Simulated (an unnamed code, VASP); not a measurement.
# GaAs: VASP beside the unnamed code, part 2 of 2

One calculation is typed for both programs; each brings its own data sets. How far apart do they land? The cell is taken from a series of runs on this material, whose earlier steps may have relaxed, scaled, displaced or heated it; both programs get it as it stands.

VASP 6.6.1 and the unnamed code.

So far: Set-up; VASP: zone-centre phonons, PBE.

## 3. The unnamed code: zone-centre phonons, PBE

Level of this step: the unnamed code beside VASP: Kohn-Sham DFT, plane waves, PBE (unnamed code).

The unnamed code runs on its default PAW (the set named soft_2) files.

The same cell, functional and mesh now go to the unnamed code, which takes its cutoff from its data sets.

input.yaml

```yaml
crystal:
  lattice:
    - [0.0, 2.82685, 2.82685]
    - [2.82685, 0.0, 2.82685]
    - [2.82685, 2.82685, 0.0]
  atoms:
    - { symbol: Ga, position: [0.0, 0.0, 0.0] }
    - { symbol: As, position: [0.25, 0.25, 0.25] }
kpoints:
  mp_grid: { grid: [12, 12, 12] }
hamiltonian:
  xc: pbe
scf:
  occupations: { method: fixed }
output:
  eigenvalues: true
phonons:
  method: dfpt
  dielectric: true
  rigid_motions: translations
```

Run with:

```
> dft run input.yaml --threads 4 --pin off --max-ram 7168MiB --backend cpu --events-out ev --progress --plain --runs-dir out
```

Numbers of over 12 decimals in the logs are rounded to 6 here.

The program printed:

```text
Engine: dft, x86_64-unknown-linux-gnu
Pseudopotentials: kind: paw
Pseudopotential: Ga, paw, valence charge 13, recommended cutoff 420 eV (normal), Ga.paw
Pseudopotential: As, paw, valence charge 15, recommended cutoff 420 eV (normal), As.paw
Functional definition: PBE
  parameter kappa = 0.804
  parameter beta = 0.066725
  exchange = pbe_x(kappa = kappa, mu = beta*pi^2/3)
  correlation = pbe_c(beta = beta)
Crystal: 2 atoms, lattice volume = 45.179 Å³
Basis set: ecut = 420 eV, 893 PW (Γ), exchange–correlation on 54×54×54 points (8 copies of the dense FFT grid, shifted against one another)
Bands: 18, of which v1, the nominal top of the filled ones, is band 14 counted from 1 (13 counted from 0)
Symmetry: 24 space group operations
k-points: 280 of 1728 (irreducible under 4 space group operations, time reversal used)
Non-local potential: Ga, projectors of the file, l = 0: 2, l = 1: 2, l = 2: 3, l = 3: 1
Non-local potential: As, projectors of the file, l = 0: 2, l = 1: 2, l = 2: 3, l = 3: 1
PAW form: soft (Blöchl's): semilocal exchange-correlation on the pseudo side does not see the compensation charge
PAW one-centre angular grid: Ga, 590 points (default); XC on 64 Gauss nodes
PAW one-centre angular grid: As, 590 points (default); XC on 64 Gauss nodes
Initial density: superposition of atomic densities (neutral atoms: chi_scale 0, normalization atom), corrected by the library's trained network
Initial wavefunctions: pseudopotential atomic-orbital guess
Functional: x = pbe(κ = 0.804, μ = 0.219515), c = pbe(β = 0.066725)
SCF iter   1: F=—  HF=-8639.839904 eV  |F-HF|=—  |Δ(HF+E_count)|=         —  Δρ=1.85e-3  dr2=2.69e-3  ethr=1.77e-3  ⟨swp⟩=4.8  Hψ=21126  notcnv=0  defer=483
preconditioner: auto → none  [insulator: Δε(μ)=0.507 eV  Ē_g=15.488 eV  n_scr=14 (ndim 8)  ℏωp=23.4 eV  f_vac=0.086  ε∞_Penn≈3.3]
SCF iter   2: F=—  HF=-8639.838762 eV  |F-HF|=—  |Δ(HF+E_count)|=   1.14e-3  Δρ=9.38e-4  dr2=3.58e-4  ethr=9.61e-6  ⟨swp⟩=2.0  Hψ=10374  notcnv=0  defer=549
SCF iter   3: F=—  HF=-8639.838665 eV  |F-HF|=—  |Δ(HF+E_count)|=   9.69e-5  Δρ=2.88e-4  dr2=4.49e-5  ethr=1.28e-6  ⟨swp⟩=2.0  Hψ=8132  notcnv=0  defer=548
SCF iter   4: F=—  HF=-8639.838685 eV  |F-HF|=—  |Δ(HF+E_count)|=   2.03e-5  Δρ=1.47e-4  dr2=1.34e-5  ethr=1.61e-7  ⟨swp⟩=2.0  Hψ=7294  notcnv=0  defer=36
SCF iter   5: F=—  HF=-8639.838692 eV  |F-HF|=—  |Δ(HF+E_count)|=   7.38e-6  Δρ=4.14e-5  dr2=8.60e-7  ethr=4.77e-8  ⟨swp⟩=2.0  Hψ=6160  notcnv=0
SCF iter   6: F=—  HF=-8639.838692 eV  |F-HF|=—  |Δ(HF+E_count)|=   7.17e-7  Δρ=5.82e-6  dr2=2.62e-8  ethr=3.07e-9  ⟨swp⟩=2.0  Hψ=7560  notcnv=0
SCF iter   7: F=—  HF=-8639.838692 eV  |F-HF|=—  |Δ(HF+E_count)|=   1.47e-8  Δρ=1.47e-6  dr2=7.63e-10  ethr=9.34e-11  ⟨swp⟩=2.0  Hψ=8960  notcnv=0
SCF iter   8: F=-8639.838692 eV  HF=-8639.838692 eV  |F-HF|=2.91e-11  |Δ(HF+E_count)|=   1.96e-9  Δρ=2.64e-7  dr2=1.59e-11  ethr=1.00e-12  ⟨swp⟩=7.3  Hψ=27897  notcnv=0
SCF 1 converged in 8 iterations: F = -8639.838692 eV  dr2 = 1.59e-11
  greatest PAW one-centre occupation: 0.999 electrons in one spin orbital (limit 2), on the As atom at site 1 (counted from 0), in its partial waves of l = 2
NSCF: frozen V_eff on 1 k-points
DFPT response loops at Γ: preconditioner auto → none (the input reference at scf.mixing.eps_inf says where Resta's filter doesn't serve); β = 0.50; Broyden in place of MSR1
── the response to a field inside a basis, on 14×14×14 k-points: an SCF that follows is theirs, and a resumed run solves both again ──
Bands: 15, of which v1, the nominal top of the filled ones, is band 14 counted from 1 (13 counted from 0)
k-points: 280
Initial density: handed on by an earlier stage of this run
Initial wavefunctions: pseudopotential atomic-orbital guess (no wavefunctions were taken with the density)
Eigensolver: Dense (280 Hₖ)
SCF iter   1: F=—  HF=-8639.836321 eV  |F-HF|=—  |Δ(HF+E_count)|=         —  Δρ=1.76e-4  dr2=6.33e-6  ethr=1.00e-1
preconditioner: auto → none  [insulator: Δε(μ)=0.550 eV  Ē_g=13.028 eV  n_scr=14 (ndim 8)  ℏωp=23.4 eV  f_vac=0.077  ε∞_Penn≈4.2]
SCF iter   2: F=—  HF=-8639.836319 eV  |F-HF|=—  |Δ(HF+E_count)|=   1.18e-6  Δρ=1.37e-4  dr2=3.75e-6  ethr=2.26e-8
SCF iter   3: F=—  HF=-8639.836320 eV  |F-HF|=—  |Δ(HF+E_count)|=   1.01e-6  Δρ=2.20e-5  dr2=2.21e-7  ethr=1.34e-8
SCF iter   4: F=-8639.836320 eV  HF=-8639.836320 eV  |F-HF|=1.96e-8  |Δ(HF+E_count)|=   3.96e-7  Δρ=7.16e-6  dr2=1.91e-8  ethr=7.90e-10
SCF 1 converged in 4 iterations: F = -8639.836320 eV  dr2 = 1.91e-8
DFPT response loops at Γ: mixed as the last ones told, above
WARN: field response: ε∞ stands inside a basis, on 14×14×14 points; the force constants stand on the 12×12×12 k-mesh, whose period is 9.33 times the interband length at k = (0.0000, 0.0000, 0.0000), direct gap 0.516 eV, under 14: take them and everything formed from them as unconverged, and compare with a denser kpoints.mp_grid
SCF converged after 8 iterations
Free energy (F): -8639.838692 eV
Harris-Foulkes:  -8639.838692 eV  (|F-HF|=2.91e-11)
Internal energy: -8639.838692 eV  (E = F + TS)
E sigma→0 (E₀):  -8639.838692 eV
Fermi energy:    8.181811 eV
--- Per-component energies (eV) ---
  E_band       = -312.000592
  E_kinetic    = 219.475703
  E_local      = -3915.419920  (includes V_loc(G=0)·N_el)
  E_nonlocal   = -245.815512
  E_hartree    = 1973.376919
  E_xc         = -148.513903
  E_vxc        = -137.549978  (∫ρ·V_xc dr)
  E_paw        = -3824.214054  (= ΣΔE_a)
  E_vpaw       = -179.444466  (= ΣTr[D̂ρ^β])
  E_aug_tail   = -0.000138  (compensation charges beyond the density's cutoff)
  E_ewald      = -2698.727786
  E_smearing   = -0.000000  (= −TS)
  E_closure    = 0.000000  (closes the sum)
  Σ components = -8639.838692   (vs F -8639.838692, Δ=0.00e0)
--- Band table (eV; the first three rows and the last of 280) ---
  k-point 0: bands = [... 10 lower, -4.5456, 8.1818, 8.1818, 8.1818, 8.6981, 11.9228, 11.9228, 11.9228]
  k-point 1: bands = [... 10 lower, -4.4637, 6.9698, 8.0686, 8.0686, 9.5395, 12.0775, 12.0914, 12.0914]
  k-point 2: bands = [... 10 lower, -4.2250, 5.4730, 7.8022, 7.8022, 9.8177, 12.4691, 12.4691, 12.8680]
  k-point 279: bands = [... 10 lower, -1.9882, 1.5596, 4.6517, 4.8450, 12.8056, 12.9065, 13.5989, 14.2321]
--- Phonons (Γ-DFPT): 2 representative perturbations + reference, on 280 of 1728 k-points (Σ response iterations 6) ---
  k mesh reduced under 4 symmetry operations, with k and −k counted as one. Each operation leaves every solved perturbation unchanged. A smaller set is not considered because the run solves the response to a homogeneous field
  ASR residual: 1.046e-4 → 0.000e0 eV/Å²; symmetrization residual: 6.689e-6 eV/Å²
  ASR residual per site (eV/Å²): 8.69e-5 1.05e-4
  Γ frequencies (cm⁻¹): 0.00 0.00 0.00 267.09 267.09 267.09
  ε∞ (high-frequency dielectric tensor):
       13.672805    -0.000000    -0.000000
       -0.000000    13.672805     0.000000
       -0.000000     0.000000    13.672805
  ε⁰ (static dielectric tensor: ions relaxed, cell fixed):
       15.569453    -0.000000    -0.000000
       -0.000000    15.569453    -0.000000
       -0.000000    -0.000000    15.569453
  ε⁰ − ε∞ (ionic part):
        1.896648    -0.000000     0.000000
       -0.000000     1.896648    -0.000000
        0.000000    -0.000000     1.896648
  softest optical mode at Γ: 267.09 cm⁻¹; the repairs (sum rule, projections) moved no ω² at Γ by more than (0.73 cm⁻¹)²
  Born effective charges Z* (e; rows j = field, columns β = displacement):
    site 0:
         2.11808    0.00000    0.00000
        -0.00000    2.11808    0.00000
         0.00000   -0.00000    2.11808
    site 1:
        -2.11808   -0.00000   -0.00000
         0.00000   -2.11808   -0.00000
        -0.00000    0.00000   -2.11808
  Z* charge neutrality: 2.581e-4 e pre-enforcement
  solved inside a basis spanned on kpoints, on 14×14×14 k-points transformed towards the longest dipole: ε∞ is read to err by 3.9e-2, Z* by 1.6e-2 e (field_mesh: kpoints solves on kpoints); Z* is corrected for what the basis lacks
  optical modes at Γ without the LO–TO term, one row a degenerate level:
      ω (cm⁻¹)  modes    IR ((D/Å)²/amu)
        267.09      3             8.5978
  optical modes at Γ + LO–TO along q̂ = [1.0000, 0.0000, 0.0000]:
      ω (cm⁻¹)  modes    IR ((D/Å)²/amu)
        267.09      2             5.7319
        285.01      1             2.8659
  optical modes at Γ + LO–TO along q̂ = [0.0000, 1.0000, 0.0000]:
      ω (cm⁻¹)  modes    IR ((D/Å)²/amu)
        267.09      2             5.7319
        285.01      1             2.8659
  optical modes at Γ + LO–TO along q̂ = [0.0000, 0.0000, 1.0000]:
      ω (cm⁻¹)  modes    IR ((D/Å)²/amu)
        267.09      2             5.7319
        285.01      1             2.8659
```

Elapsed: 19 s, on 4 threads of AMD EPYC 9R45 (Zen 5), shared host; peak memory 1.5 GiB.

Reading the cycles: dr2 is the Hartree energy of the density residual (eV), the measure of convergence; HF is the Harris–Foulkes estimate of the energy, which meets the free energy F at convergence.

## 4. Comparison

Known differences besides the potentials themselves: fixed occupations in the unnamed code, narrow Gaussian smearing in VASP; VASP's response is taken on the typed mesh, the unnamed code refines its own for the field response alone; the data sets hold 28 valence electrons in the unnamed code (on its default PAW (the set named soft_2) files) and 18 in VASP; the cutoff is 420 eV in the unnamed code and 500 eV in VASP. Total energies have different zeros and are not compared.

Both answers:

```
                                     quantity  unnamed  VASP  difference
                                        ε∞ xx   13.67  17.64    -22.50 %
                                        ε∞ yy   13.67  17.64    -22.50 %
                                        ε∞ zz   13.67  17.64    -22.50 %
Born charge of Ga1 (mean of the diagonal) (e)    2.12   2.14       -0.03
Born charge of As2 (mean of the diagonal) (e)   -2.12  -2.14       +0.03
                   optical mode 1 to 3 (cm⁻¹)   267.1  267.8     -0.25 %
```

Modes are paired by rising frequency, not by their patterns, so a pair may set unlike modes beside each other; they are those without the splitting of longitudinal modes.

## 5. Other set-ups

Further runs change the set-up of one program: the unnamed code's method, potentials or start, or VASP's data sets, cutoff or form of LDA. The table gives the unnamed code less VASP for each quantity, since a change that brings one quantity closer may part another.

```
                                                         run  ε∞ xx (%)  ε∞ yy (%)  ε∞ zz (%)  optical mode 1 to 3 (%)  Born charge of Ga1 (mean of the diagonal) (e)  Born charge of As2 (mean of the diagonal) (e)
                                                    as above        -22        -22        -22                    -0.25                                         -0.025                                          0.025
VASP with the data sets Ga_d and As_d and a cutoff of 600 eV        -23        -23        -23                   -0.053                                         -0.039                                          0.039
```

## 6. Summary of results

| Quantity | Value |
| --- | --- |
| difference in ε∞ xx (zone-centre phonons, PBE) | -22 % |

In words: The difference in ε∞ xx is -22 % (zone-centre phonons, PBE), beyond the 5 % picked in this series as the mark of a large difference. The data sets hold unlike numbers of valence electrons (28 in the unnamed code and 18 in VASP), so part of the differences may come from the potentials. Zone-centre phonons, PBE, VASP with the data sets Ga_d and As_d and a cutoff of 600 eV: the difference in optical mode 1 to 3 goes from -0.25 to -0.053 %; the difference in Born charge of Ga1 (mean of the diagonal) goes from -0.025 to -0.039 e; the difference in Born charge of As2 (mean of the diagonal) goes from 0.025 to 0.039 e. Such differences can come from data sets, numerical settings and the points named under the comparisons, not from the functional's error against experiment.

## Correction: too coarse a k mesh for the dielectric tensor

The main run discussed here is shown in an earlier part, not in this one.

The dielectric tensor of VASP's phonon run of GaAs at PBE with ENCUT = 500 comes from a 12×12×12 mesh. It converges far more slowly with the k mesh than the energy does, because the transitions with the least energy weigh most and often lie in a small part of the zone. VASP doesn't warn of that, so only denser meshes can show it.

The rerun has a denser mesh (without the modes, to save time). Changes to INCAR:

```diff
-IBRION = 8
-KPAR = 2
```

KPOINTS:

```
Automatic mesh
0
Gamma
48 48 48
0 0 0
```

VASP rounds the bands to 16 for these ranks. The runs side by side:

| run | k mesh | ε∞ xx | Born charge xx of the first Ga (e) | Born charge xx of the first As (e) |
| --- | --- | --- | --- | --- |
| first run | 12×12×12 | 17.642 | 2.144 | -2.144 |
| the same again | 12×12×12 | 17.642 | 2.144 | -2.144 |
| test | 18×18×18 | 14.558 | 2.116 | -2.116 |
| test | 24×24×24 | 13.921 | 2.112 | -2.112 |
| test | 36×36×36 | 13.666 | 2.111 | -2.111 |
| rerun | 48×48×48 | 13.627 | 2.112 | -2.112 |

The last two rows agree within 0.039 in ε∞ and 0.001 e, so these results are converged in this setting to about that. The first run was on 2 MPI ranks of AMD EPYC 9R45 (Zen 5), shared host. The new runs used another build of VASP 6.6.1, and the rerun was on 8 MPI ranks of AMD EPYC (Zen 4) in a virtual machine, shared host.

The same test was made on these other runs of the study (* still moving at the end of its series):

| run | quantity | first | rerun |
| --- | --- | --- | --- |
| PBE phonon run, Ga_d + As_d, rerun on 36×36×36 | ε∞ xx | 17.702 | 13.657* |

ε∞ xx goes from 17.642 to 13.627 (-22.8 %). These values supersede the first ones. Other numbers and conclusions that rest on the first run may be off too.

Beside the unnamed code, whose run is unchanged and keeps its own mesh (differences are the unnamed code less VASP):

| quantity | unnamed code | VASP, first | VASP, rerun | difference, first | difference, rerun |
| --- | --- | --- | --- | --- | --- |
| ε∞ xx, PBE phonon run, Ga_d + As | 13.673 | 17.642 | 13.627 | -3.969 | +0.045 |
| mean Born charge of the first Ga (e), PBE phonon run, Ga_d + As | 2.118 | 2.144 | 2.112 | -0.025 | +0.007 |
| mean Born charge of the first As (e), PBE phonon run, Ga_d + As | -2.118 | -2.144 | -2.112 | +0.025 | -0.007 |
| ε∞ xx, PBE phonon run, Ga_d + As_d | 13.673 | 17.702 | 13.657 | -4.029 | +0.016 |

The rerun lies closer to the unnamed code in every row, so VASP's set-up was at least part of the first difference there.

[Lines on the potential files, build, host, timing and source positions are cut from VASP's logs without a mark.]

[Logs are printed without paths, hosts, clocks, repeated set-up lines and the standing remarks that a program may print on its own settings, such as how far it seeks lower states.]

[Hosts, paths, dates, database ids (printed as entryN), source tags and the programs' standing remarks are cut or masked in the printed files.]

[VASP runs that did not converge can be left out without a line of their own.]
